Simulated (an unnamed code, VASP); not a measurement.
# CrSBr: VASP beside the unnamed code, part 2 of 3

Aim: how closely do two programs agree when they are given the same cell, functional and k mesh?

VASP 6.6.1 and the unnamed code.

So far. Step 2 (VASP: band structure, LDA): The run ends at a pressure of -5.59 GPa, with forces up to 0.49 eV/Å.

In doubt: warnings of the run leave room for a lower electronic state, so energies may not be the lowest and differences between runs may mislead.

## (3) the unnamed code: band structure, LDA

Level of this step: the unnamed code beside VASP: Kohn-Sham DFT, plane waves, LDA (unnamed code).

The unnamed code runs on its default PAW (the set named soft_2) files.

The same cell, functional (in two slightly different forms), mesh and smearing now go to the unnamed code, which takes its cutoff from its data sets.

The input, input.yaml:

```yaml
crystal:
  lattice:
    - [3.54045614, 0.0, 0.0]
    - [0.0, 4.75547185, 0.0]
    - [0.0, 0.0, 8.39404235]
  atoms:
    - { symbol: Br, position: [0.5, 0.5, 0.33404214] }
    - { symbol: Br, position: [0.0, 0.0, 0.66595786] }
    - { symbol: Cr, position: [0.0, 0.5, 0.1212566], spin: 3.0 }
    - { symbol: Cr, position: [0.5, 0.0, 0.8787434], spin: -3.0 }
    - { symbol: S, position: [0.0, 0.0, 0.07049857] }
    - { symbol: S, position: [0.5, 0.5, 0.92950143] }
hamiltonian:
  xc: lda
  pseudopotentials: { kind: paw }
magnetization:
  spin_polarized: true
kpoints:
  mp_grid: { grid: [6, 6, 4] }
  band_path:
    path:
      - [0.0, 0.0, 0.0]
      - [0.21429, 0.0, 0.0]
      - [0.42857, 0.0, 0.0]
      - [0.5, 0.07143, 0.0]
      - [0.5, 0.35714, 0.0]
      - [0.5, 0.5, 0.0]
      - [0.28571, 0.5, 0.0]
      - [0.07143, 0.5, 0.0]
      - [0.0, 0.35714, 0.0]
      - [0.0, 0.14286, 0.0]
      - [0.0, 0.0, 0.0]
      - [0.0, 0.0, 0.28571]
      - [0.0, 0.0, 0.5]
      - [0.14286, 0.0, 0.5]
      - [0.35714, 0.0, 0.5]
      - [0.5, 0.07143, 0.5]
      - [0.5, 0.28571, 0.5]
      - [0.5, 0.5, 0.5]
      - [0.35714, 0.5, 0.5]
      - [0.07143, 0.5, 0.5]
      - [0.0, 0.42857, 0.5]
      - [0.0, 0.21429, 0.5]
      - [0.0, 0.5, 0.0]
      - [0.0, 0.5, 0.21429]
      - [0.0, 0.5, 0.42857]
      - [0.5, 0.0, 0.42857]
      - [0.5, 0.0, 0.14286]
      - [0.5, 0.5, 0.0]
      - [0.5, 0.5, 0.21429]
      - [0.5, 0.5, 0.5]
    npoints: 1
scf:
  occupations: { method: gaussian, width: 0.03 }
  n_extra_bands: 14
output:
  forces: true
  stress: true
  eigenvalues: true
  write_density: true
  write_potential: true
  elf: true
  volumetric_format: npy
```

Command:

```sh
> dft run input.yaml --threads 4 --pin off --max-ram 9216MiB --backend cpu --events-out ev --progress --plain --runs-dir out
```

Numbers of over 12 decimals in the logs are rounded to 6 here.

What it wrote:

```text
scf.n_extra_bands = 14 over 27 filled bands (N_el = 54.0): the run solves 41 bands
Engine: dft, aarch64-unknown-linux-gnu
Pseudopotentials: kind: paw
Pseudopotential: Br, paw, valence charge 7, recommended cutoff 420 eV (normal), Br.paw
Pseudopotential: Cr, paw, valence charge 14, recommended cutoff 420 eV (normal), Cr.paw
[... 18 lines left out ...]
PAW one-centre angular grid: Br, 110 points (default); XC on 64 Gauss nodes
PAW one-centre angular grid: Cr, 590 points (default); XC on 64 Gauss nodes
PAW one-centre angular grid: S, 110 points (default); XC on 64 Gauss nodes
Initial density: superposition of atomic densities (chi_scale 0.1, normalization cell, long waves kept (reshape's long-wave potential 0.92 eV rms))
Starting moments: Σ|m| = 6 μB on 2 of 6 sites
Starting magnetic order: antiferromagnet; an inversion exchanges its spin sublattices: spin-degenerate at every k-point
Initial wavefunctions: pseudopotential atomic-orbital guess
Functional: x = slater, c = lda
SCF iter   1: F=—  HF=-13783.585157 eV  |F-HF|=—  |Δ(HF+E_count)|=         —  Δρ=4.04e-2 (↑4.03e-2 ↓4.04e-2)  dr2=5.57e1  dr2_m=1.86e-1  M=-0.002 μB ∫|m|=5.831 μB  β_m=0.30  ethr=3.10e-3  ⟨swp⟩=8.6  Hψ=20065  notcnv=0  defer=57
Mixer restart at iter 1: flushing history
preconditioner: auto → Kerker (q_TF=auto, 2.324 Å⁻¹)  [metal: Δε(μ)=0.009 eV  Ē_g=9.526 eV  σ=0.030 eV  W_gap=0.17  n_scr=30 (ndim 8)  ℏωp=19.3 eV  f_vac=0.092  D(μ)=2.49/eV (n_scr^D=12)]
spin=Collinear: Kerker preconditioning applied to the charge; magnetization (m = ρ↑ − ρ↓) channel mixes plain (no charge-response kernel on spin).
SCF iter   2: F=—  HF=-13780.172978 eV  |F-HF|=—  |Δ(HF+E_count)|=    3.41e0  Δρ=2.54e-2 (↑2.54e-2 ↓2.54e-2)  dr2=2.35e1  dr2_m=1.82e-1  M=-0.000 μB ∫|m|=6.110 μB  β_m=0.50  ethr=3.10e-3  ⟨swp⟩=2.3  Hψ=6391  notcnv=0  defer=648
preconditioner: auto → Resta (q_TF=auto, 2.324 Å⁻¹)  ε∞=5.0  [insulator: Δε(μ)=0.103 eV  Ē_g=9.614 eV  σ=0.030 eV  W_gap=0.98  n_scr=30 (ndim 8)  ℏωp=19.3 eV  f_vac=0.069  D(μ)=0.09/eV (n_scr^D=0)  ε∞_Penn≈5.0]
spin=Collinear: Resta preconditioning applied to the charge; magnetization (m = ρ↑ − ρ↓) channel mixes plain (no charge-response kernel on spin).
SCF iter   3: F=—  HF=-13777.002726 eV  |F-HF|=—  |Δ(HF+E_count)|=    3.17e0  Δρ=1.26e-2 (↑1.26e-2 ↓1.26e-2)  dr2=2.28e0  dr2_m=8.63e-2  M=0.000 μB ∫|m|=6.375 μB  β_m=0.54  ethr=3.10e-3  ⟨swp⟩=3.7  Hψ=7810  notcnv=0  defer=652
SCF iter   4: F=—  HF=-13776.486774 eV  |F-HF|=—  |Δ(HF+E_count)|=   5.16e-1  Δρ=6.48e-3 (↑6.48e-3 ↓6.46e-3)  dr2=5.19e-1  dr2_m=4.98e-3  M=-0.000 μB ∫|m|=6.294 μB  β_m=0.57  ethr=3.10e-3  ⟨swp⟩=2.3  Hψ=5688  notcnv=0  defer=656
SCF iter   5: F=—  HF=-13776.414483 eV  |F-HF|=—  |Δ(HF+E_count)|=   7.23e-2  Δρ=2.53e-3 (↑2.53e-3 ↓2.53e-3)  dr2=5.26e-2  dr2_m=7.27e-4  M=0.000 μB ∫|m|=6.328 μB  β_m=0.71  ethr=9.61e-4  ⟨swp⟩=2.2  Hψ=5655  notcnv=0  defer=656
SCF iter   6: F=—  HF=-13776.408730 eV  |F-HF|=—  |Δ(HF+E_count)|=   5.75e-3  Δρ=7.60e-4 (↑7.47e-4 ↓7.60e-4)  dr2=4.25e-3  dr2_m=4.59e-5  M=0.000 μB ∫|m|=6.333 μB  β_m=0.81  ethr=9.74e-5  ⟨swp⟩=2.3  Hψ=6761  notcnv=0  defer=660
SCF iter   7: F=—  HF=-13776.409863 eV  |F-HF|=—  |Δ(HF+E_count)|=   1.13e-3  Δρ=2.53e-4 (↑2.53e-4 ↓2.25e-4)  dr2=4.18e-4  dr2_m=7.07e-6  M=0.000 μB ∫|m|=6.332 μB  β_m=0.91  ethr=7.87e-6  ⟨swp⟩=2.3  Hψ=5905  notcnv=0  defer=660
SCF iter   8: F=—  HF=-13776.410095 eV  |F-HF|=—  |Δ(HF+E_count)|=   2.32e-4  Δρ=1.32e-4 (↑1.32e-4 ↓6.44e-5)  dr2=5.24e-5  dr2_m=2.87e-6  M=0.000 μB ∫|m|=6.331 μB  β_m=0.88  ethr=7.73e-7  ⟨swp⟩=2.2  Hψ=5526  notcnv=0  defer=660
SCF iter   9: F=—  HF=-13776.410105 eV  |F-HF|=—  |Δ(HF+E_count)|=   1.01e-5  Δρ=1.15e-4 (↑7.48e-5 ↓1.15e-4)  dr2=4.47e-5  dr2_m=2.25e-6  M=0.000 μB ∫|m|=6.331 μB  β_m=0.69  ethr=9.71e-8  ⟨swp⟩=2.0  Hψ=6338  notcnv=0  defer=660
SCF iter  10: F=—  HF=-13776.410101 eV  |F-HF|=—  |Δ(HF+E_count)|=   4.19e-6  Δρ=3.01e-5 (↑1.50e-5 ↓3.01e-5)  dr2=2.81e-6  dr2_m=1.15e-7  M=0.000 μB ∫|m|=6.331 μB  β_m=0.84  ethr=8.28e-8  ⟨swp⟩=2.2  Hψ=4640  notcnv=0  defer=660
SCF iter  11: F=—  HF=-13776.410101 eV  |F-HF|=—  |Δ(HF+E_count)|=   3.95e-7  Δρ=5.43e-6 (↑5.43e-6 ↓2.87e-6)  dr2=1.12e-7  dr2_m=3.96e-9  M=0.000 μB ∫|m|=6.331 μB  β_m=0.92  ethr=5.20e-9  ⟨swp⟩=2.2  Hψ=6036  notcnv=0  defer=660
SCF iter  12: F=—  HF=-13776.410101 eV  |F-HF|=—  |Δ(HF+E_count)|=   3.42e-8  Δρ=2.22e-6 (↑1.44e-6 ↓2.22e-6)  dr2=1.83e-8  dr2_m=8.82e-10  M=0.000 μB ∫|m|=6.331 μB  β_m=0.89  ethr=2.08e-10  ⟨swp⟩=2.0  Hψ=6132  notcnv=0  defer=660
SCF iter  13: F=-13776.410101 eV  HF=-13776.410101 eV  |F-HF|=7.46e-11  |Δ(HF+E_count)|=   2.14e-9  Δρ=2.70e-7 (↑2.64e-7 ↓2.70e-7)  dr2=7.33e-10  dr2_m=1.54e-12  M=0.000 μB ∫|m|=6.331 μB  ethr=3.38e-11  ⟨swp⟩=16.1  Hψ=30824  notcnv=0
SCF 1 converged in 13 iterations: F = -13776.410101 eV  dr2 = 7.33e-10
  greatest PAW one-centre occupation: 1.000 electrons in one spin orbital (limit 2), on the Cr atom at site 2 (counted from 0), in its partial waves of l = 0
WARN: an SCF from ferromagnetic starting moments (0.00, 0.00, -3.00, -3.00, 0.00, 0.00 Bohr magnetons, atom by atom) was not made, by what the run has read of turns of its moments that order reads lower: the deck asks for what bars it, or types moments that do (magnetization.spin_polarized, in the input reference, names some of the keys), or the run goes by scf.lower_state_search: light, the default, which as a rule tries one only behind a close that has lost an order of both signs, or on which an open d or half-filled 4f shell of a PAW file has lost a moment that was set nearer to Hund's than to what is left; [rest of the remark cut]
NSCF: frozen V_eff on 30 k-points
SCF converged after 13 iterations
Magnetization: 0.0000 μB (27.0000 up, 27.0000 down)
Absolute magnetization: 6.3264 μB (∫|ρ↑−ρ↓|, with the PAW one-centre terms)
Spin contamination: 3.0531 ħ² per cell (⟨S²⟩ above its minimum at these occupations)
Per-site moments (μB) at R_I (Å): [(0.00569214, 1.037335), (-0.00569213, 1.037335), (2.605809, 0.986946), (-2.605808, 0.986946), (0.022967, 0.986946), (-0.022967, 0.986946)]
Free energy (F): -13776.410101 eV
Harris-Foulkes:  -13776.410101 eV  (|F-HF|=7.46e-11)
Internal energy: -13776.410101 eV  (E = F + TS)
E sigma→0 (E₀):  -13776.410101 eV
Fermi energy:    5.422123 eV
--- Per-component energies (eV) ---
  E_band       = -693.632421
  E_kinetic    = 1162.266816
  E_local      = -6845.771977  (includes V_loc(G=0)·N_el)
  E_nonlocal   = 374.097967
  E_hartree    = 2934.975413
  E_xc         = -987.877363
  E_vxc        = -735.286880  (∫ρ·V_xc dr)
  E_paw        = -7744.300783  (= ΣΔE_a)
  E_vpaw       = -518.890300  (= ΣTr[D̂ρ^β])
  E_aug_tail   = 0.000709  (compensation charges beyond the density's cutoff)
  E_ewald      = -2671.250551
  E_core_change = 1.449667  (= ΣΔE_core)
  E_smearing   = -0.000000  (= −TS)
  E_closure    = -0.000000  (closes the sum)
  Σ components = -13776.410101   (vs F -13776.410101, Δ=0.00e0)
--- Forces (eV/Å), atoms counted from 1 ---
  atom   1  Br     0.00000000     0.00000000    -0.48368381
  atom   2  Br     0.00000000     0.00000000     0.48368573
  atom   3  Cr     0.00000000     0.00000000    -0.20864672
  atom   4  Cr     0.00000000     0.00000000     0.20865096
  atom   5  S      0.00000000     0.00000000    -0.48715175
  atom   6  S      0.00000000     0.00000000     0.48715509
  max |Σ_I F_I| component: 9.50e-6 eV/Å
--- Stress (GPa, compression-positive) ---
       -5.912872       0.000000       0.000000
        0.000000      -4.932227       0.000000
        0.000000       0.000000      -5.193134
  P = ⅓ Tr σ = -5.3461 GPa (-53.461 kbar)
--- Band table (eV; the first three rows and the last of 96) ---
  k-point 0 ↑: bands = [... 23 lower, 4.4476, 4.5137, 4.6691, 5.2359, 5.6144, 6.4944, 6.7522, 7.1767, ... 10 higher]
  k-point 1 ↑: bands = [... 23 lower, 4.3873, 4.5029, 4.6293, 5.2206, 5.6112, 6.5156, 6.7521, 7.1881, ... 10 higher]
  k-point 2 ↑: bands = [... 23 lower, 4.3526, 4.4911, 4.5878, 5.2056, 5.6110, 6.5311, 6.7521, 7.1993, ... 10 higher]
  k-point 47 ↓: bands = [... 23 lower, 3.4325, 4.6139, 4.6957, 4.9289, 6.2370, 7.1402, 7.3151, 7.6491, ... 10 higher]
```

The job ended after 22 s (4 threads of Arm Neoverse V2, shared host; peak memory 0.71 GiB).

Reading the cycles: dr2 is the Hartree energy of the density residual (eV), the measure of convergence; HF is the Harris–Foulkes estimate of the energy, which meets the free energy F at convergence.

## (4) Side by side

Known differences besides the PAW data sets themselves: the two LDA forms differ slightly; the data sets hold 54 valence electrons in the unnamed code (default PAW (the set named soft_2) files) and 50 in VASP; the cutoff is 420 eV in the unnamed code and 350 eV in VASP; the unnamed code makes its cores anew for this functional, VASP keeps those of its LDA data sets; site moments are counted in spheres of each program's own size. Total energies have different zeros and are not compared.

Compared:

```tsv
quantity	unnamed code	VASP	difference
pressure (GPa)	-5.35	-5.59	+0.25
moment on Cr4 (μB)	-2.61	-2.76	+0.16
moment on Cr3 (μB)	2.61	2.76	-0.16
```

Forces (eV/Å; atoms numbered as in POSCAR):

```tsv
atom	unnamed code x, y, z	VASP x, y, z
Br1	0.000, 0.000, -0.484	0.000, 0.000, -0.480
Br2	0.000, 0.000, 0.484	0.000, 0.000, 0.480
Cr3	0.000, 0.000, -0.209	0.000, 0.000, -0.233
Cr4	0.000, 0.000, 0.209	0.000, 0.000, 0.233
S5	0.000, 0.000, -0.487	0.000, 0.000, -0.488
S6	0.000, 0.000, 0.487	0.000, 0.000, 0.488
```

The forces differ by 8.2 meV/Å r.m.s., which is 3.4 % of the r.m.s. force of 0.24 eV/Å (both taken over all components).

## (5) VASP: band structure, PBE

Levels along a path test the potential and the projectors away from the mesh points.

The input, INCAR:

```
SYSTEM = CrSBr
PREC = Accurate
ENCUT = 350
EDIFF = 1E-06
NELM = 100
ISMEAR = 0
SIGMA = 0.03
LREAL = .FALSE.
ALGO = Normal
GGA = PE
NBANDS = 44
ISPIN = 2
MAGMOM = 0 0 3 -3 0 0
LMAXMIX = 4
LORBIT = 11
LWAVE = .FALSE.
LCHARG = .FALSE.
KPAR = 4
```

The input, POSCAR:

```
CrSBr
1.0
    3.5404561400      0.0000000000      0.0000000000
    0.0000000000      4.7554718500      0.0000000000
    0.0000000000      0.0000000000      8.3940423500
Br Cr S
2 2 2
Direct
    0.5000000000      0.5000000000      0.3340421400
    0.0000000000      0.0000000000      0.6659578600
    0.0000000000      0.5000000000      0.1212566000
    0.5000000000      0.0000000000      0.8787434000
    0.0000000000      0.0000000000      0.0704985700
    0.5000000000      0.5000000000      0.9295014300
```

The input, KPOINTS:

```
Automatic mesh
0
Gamma
6 6 4
0 0 0
```

The input, KPOINTS_OPT:

```
Line mode
8
Line-mode
Reciprocal
  0.00000000   0.00000000   0.00000000 GAMMA
  0.50000000   0.00000000   0.00000000 X

  0.50000000   0.00000000   0.00000000 X
  0.50000000   0.50000000   0.00000000 S

  0.50000000   0.50000000   0.00000000 S
  0.00000000   0.50000000   0.00000000 Y

  0.00000000   0.50000000   0.00000000 Y
  0.00000000   0.00000000   0.00000000 GAMMA

  0.00000000   0.00000000   0.00000000 GAMMA
  0.00000000   0.00000000   0.50000000 Z

  0.00000000   0.00000000   0.50000000 Z
  0.50000000   0.00000000   0.50000000 U

  0.50000000   0.00000000   0.50000000 U
  0.50000000   0.50000000   0.50000000 R

  0.50000000   0.50000000   0.50000000 R
  0.00000000   0.50000000   0.50000000 T

  0.00000000   0.50000000   0.50000000 T
  0.00000000   0.00000000   0.50000000 Z

  0.00000000   0.50000000   0.00000000 Y
  0.00000000   0.50000000   0.50000000 T

  0.50000000   0.00000000   0.50000000 U
  0.50000000   0.00000000   0.00000000 X

  0.50000000   0.50000000   0.00000000 S
  0.50000000   0.50000000   0.50000000 R
```

The projector-augmented-wave data sets are Br, Cr_pv and S (PBE family, release 64).

Command:

```sh
> mpirun -np 4 vasp_std
```

What it wrote:

```text
[banner, memory and clock lines left out]
running    4 mpi-ranks, on    1 nodes
[...]
LDA part: xc-table for (Slater+PW92), standard interpolation
 POSCAR, INCAR and KPOINTS ok, starting setup
[...]
entering main loop
       N       E                     dE             d eps       ncg     rms          rms(c)
DAV:   1     0.373151708393E+03    0.37315E+03   -0.20007E+04  9248   0.789E+02
DAV:   2    -0.934926248546E+01   -0.38250E+03   -0.35882E+03  9316   0.252E+02
DAV:   3    -0.381673245366E+02   -0.28818E+02   -0.28384E+02 10088   0.748E+01
DAV:   4    -0.386856722853E+02   -0.51835E+00   -0.51753E+00 10056   0.104E+01
[...]
DAV:  16    -0.349571329950E+02   -0.18338E-05   -0.13614E-06  7612   0.582E-03    0.400E-03
DAV:  17    -0.349571340934E+02   -0.10984E-05   -0.89088E-07  6756   0.386E-03    0.178E-03
DAV:  18    -0.349571341902E+02   -0.96783E-07   -0.75527E-08  6132   0.139E-03
   1 F= -.34957134E+02 E0= -.34957134E+02  d E =-.145880E-30  mag=    -0.0000
 Start KPOINTS_OPT (optional k-point list driver)
k-point batch [1-48\96]
       N       E                     dE             ncg
DAV:   1    -0.755679380210E+04   -0.42539E+05     9248
DAV:   2    -0.252872690897E+05   -0.17730E+05     9484
DAV:   3    -0.265438630283E+05   -0.12566E+04    10016
[... 3 lines left out ...]
DAV:   7    -0.265675075218E+05   -0.10260E-02    12660
DAV:   8    -0.265675075311E+05   -0.92914E-05     8100
DAV:   9    -0.265675075314E+05   -0.27749E-06     7008
k-point batch [49-96\96]
       N       E                     dE             ncg
DAV:   1    -0.788276848486E+04   -0.60098E+05     9352
DAV:   2    -0.254542908408E+05   -0.17572E+05     9460
DAV:   3    -0.267019647986E+05   -0.12477E+04    10016
[... 3 lines left out ...]
DAV:   7    -0.267256290717E+05   -0.91471E-03    13048
DAV:   8    -0.267256290782E+05   -0.64770E-05     8076
DAV:   9    -0.267256290784E+05   -0.21549E-06     7160
```

From OUTCAR (step 5):

```text
  Total       -0.0225948      0.2042705     -0.0092910      0.0000000      0.0000000      0.0000000
  in kB       -0.2561506      2.3157525     -0.1053291      0.0000000      0.0000000      0.0000000
  external PRESSURE =       0.6514243 kB  Pullay stress =       0.0000000 kB

 POSITION                                       TOTAL-FORCE (eV/Angst)
 -----------------------------------------------------------------------------------
      1.77023      2.37774      2.80396         0.000000      0.000000     -0.007184
      0.00000      0.00000      5.59008         0.000000      0.000000      0.007184
      0.00000      2.37774      1.01783         0.000000      0.000000     -0.092427
      1.77023      0.00000      7.37621         0.000000      0.000000      0.092427
      0.00000      0.00000      0.59177         0.000000      0.000000     -0.133150
      1.77023      2.37774      7.80227         0.000000      0.000000      0.133150
 -----------------------------------------------------------------------------------
    total drift:                                0.000000      0.000000      0.000000

  FREE ENERGIE OF THE ION-ELECTRON SYSTEM (eV)
  ---------------------------------------------------
  free  energy   TOTEN  =       -34.9571341902 eV

  energy  without entropy=      -34.9571341902  energy(sigma->0) =      -34.95713419

 magnetization (x)
# of ion       s       p       d       tot
------------------------------------------
    1       -0.000  -0.012   0.005  -0.007
    2        0.000   0.012  -0.005   0.007
    3        0.024   0.025   2.799   2.848
    4       -0.024  -0.025  -2.799  -2.848
    5       -0.000   0.022   0.000   0.021
    6        0.000  -0.022   0.000  -0.021
--------------------------------------------------
tot          0.000   0.000   0.000   0.000

[... 2 parts as in an earlier step ...]

[... 1 further part left out ...]
[key lines of the parts left out:]
E-fermi :   3.0389
```

The run ends at a pressure of 0.07 GPa, with forces up to 0.13 eV/Å.

## (6) the unnamed code: band structure, PBE

The same cell, functional, mesh and smearing now go to the unnamed code, which takes its cutoff from its data sets.

Edit input.yaml of step 3 so:

```diff
@@ -13,3 +13,3 @@
 hamiltonian:
-  xc: lda
+  xc: pbe
   pseudopotentials: { kind: paw }
```

Command:

```sh
> dft run input.yaml --threads 4 --pin off --max-ram 9216MiB --backend cpu --events-out ev --progress --plain --runs-dir out
```

What it wrote:

```text
[...]
Crystal: 6 atoms, lattice volume = 141.327 Å³
Basis set: ecut = 420 eV, 2721 PW (Γ), exchange–correlation on 48×64×120 points (8 copies of the dense FFT grid, shifted against one another)
Bands: 41, of which v1, the nominal top of the filled ones, is band 27 counted from 1 (26 counted from 0)
Symmetry: 4 space group operations
[...]
k-point 1 ↑: bands = [... 23 lower, 4.5527, 4.7191, 4.8861, 5.3717, 6.0174, 7.0314, 7.3148, 7.5578, ... 10 higher]
  k-point 2 ↑: bands = [... 23 lower, 4.5049, 4.7180, 4.8464, 5.3529, 6.0160, 7.0404, 7.3148, 7.5679, ... 10 higher]
  k-point 47 ↓: bands = [... 23 lower, 3.7235, 4.7080, 4.7659, 5.0296, 6.7387, 7.6684, 7.8759, 8.0360, ... 10 higher]
[key lines of the parts left out:]
SCF converged after 13 iterations
Magnetization: 0.0000 μB (27.0000 up, 27.0000 down)
Free energy (F): -14130.487613 eV
Fermi energy:    5.702702 eV
P = ⅓ Tr σ = 0.2152 GPa (2.152 kbar)
```

Run time: 22 s. Hardware: 4 threads; peak memory 0.72 GiB; 87 s of CPU time.

## (7) Differences

What differs besides the data sets and the points named for the pairs above, as far as they apply: VASP leaves aspherical gradient terms in its spheres out (LASPH is not set), the unnamed code keeps them. Total energies have different zeros and are not compared.

Compared:

```tsv
quantity	unnamed code	VASP	difference
pressure (GPa)	0.22	0.07	+0.15
moment on Cr4 (μB)	-2.63	-2.85	+0.22
moment on Cr3 (μB)	2.63	2.85	-0.22
```

Forces (eV/Å; atoms numbered as in POSCAR):

```tsv
atom	unnamed code x, y, z	VASP x, y, z
Br1	0.000, 0.000, -0.017	0.000, 0.000, -0.007
Br2	0.000, 0.000, 0.017	0.000, 0.000, 0.007
Cr3	0.000, 0.000, -0.089	0.000, 0.000, -0.092
Cr4	0.000, 0.000, 0.089	0.000, 0.000, 0.092
S5	0.000, 0.000, -0.113	0.000, 0.000, -0.133
S6	0.000, 0.000, 0.113	0.000, 0.000, 0.133
```

The forces differ by 7.5 meV/Å r.m.s., which is 13.9 % of the r.m.s. force of 0.05 eV/Å (both taken over all components).

## A fault in the set-up: LASPH was left off

The input of VASP's band run in step 5 doesn't set LASPH, which is off by default. Inside the PAW spheres, exchange and correlation then miss part of what the density's non-spherical shape contributes. That usually matters most for d and f shells, such as those of Cr, and VASP doesn't warn of it.

The rerun turns LASPH on. Its thresholds are tighter too, and the first input is also run with tightened thresholds, to tell their effect from the setting's. Changes to INCAR:

```diff
-EDIFF = 1E-06
+EDIFF = 1E-08
-NELM = 100
+NELM = 300
+LASPH = .TRUE.
```

Started by `mpirun -np 4 vasp_std`, it ends with:

```text
DAV:  19    -0.350818340542E+02   -0.39679E-07   -0.30323E-08  8556   0.772E-04    0.449E-04
DAV:  20    -0.350818340696E+02   -0.15432E-07   -0.12869E-08  7988   0.560E-04    0.185E-04
DAV:  21    -0.350818340699E+02   -0.32287E-09   -0.13526E-09  6836   0.225E-04
   1 F= -.35081834E+02 E0= -.35081834E+02  d E =-.101233E-44  mag=     0.0000
```

The runs of the test:

| run | LASPH | pressure (GPa) | largest atomic moment (μB) | largest force (eV/Å) |
| --- | --- | --- | --- | --- |
| first run | off | 0.07 | 2.848 | 0.133 |
| tighter thresholds | off | 0.07 | 2.848 | 0.133 |
| rerun | on | 0.07 | 2.823 | 0.110 |

The first run was on 4 MPI ranks of AMD EPYC 7R43 (Zen 3), shared host. The new runs used another build of VASP 6.6.1, on 4 MPI ranks of AMD EPYC (Zen 3) in a virtual machine, shared host.

Other runs of this study shared this setting, and were rerun too:

| run | quantity | first | rerun |
| --- | --- | --- | --- |
| LDA band run | pressure (GPa) | -5.59 | -5.59 |
|  | largest atomic moment (μB) | 2.761 | 2.761 |

The largest force goes from 0.133 to 0.110 eV/Å (-17.3 %). Single force components change by up to 0.023 eV/Å. The new values replace the first ones. The other numbers above are still those of the first settings.

Beside the unnamed code, whose run is unchanged (differences are the unnamed code less VASP):

| quantity | unnamed code | VASP, first | VASP, rerun | difference, first | difference, rerun |
| --- | --- | --- | --- | --- | --- |
| pressure (GPa), LDA band run and the unnamed code on PAW | -5.35 | -5.59 | -5.59 | +0.25 | +0.25 |

The r.m.s. difference from the unnamed code's forces, LDA band run and the unnamed code on PAW, goes from 8.2 to 8.1 meV/Å. The r.m.s. difference from the unnamed code's forces, PBE band run (step 5), goes from 7.5 to 2.2 meV/Å.

(Part 2 of 3 ends here.)

[Lines on the potential files, build, host, timing and source positions are cut from VASP's logs without a mark.]

[Logs are printed without paths, hosts, clocks, repeated set-up lines and the standing remarks that a program may print on its own settings, such as how far it seeks lower states.]

[Hosts, paths, dates, database ids (printed as entryN), source tags and the programs' standing remarks are cut or masked in the printed files.]
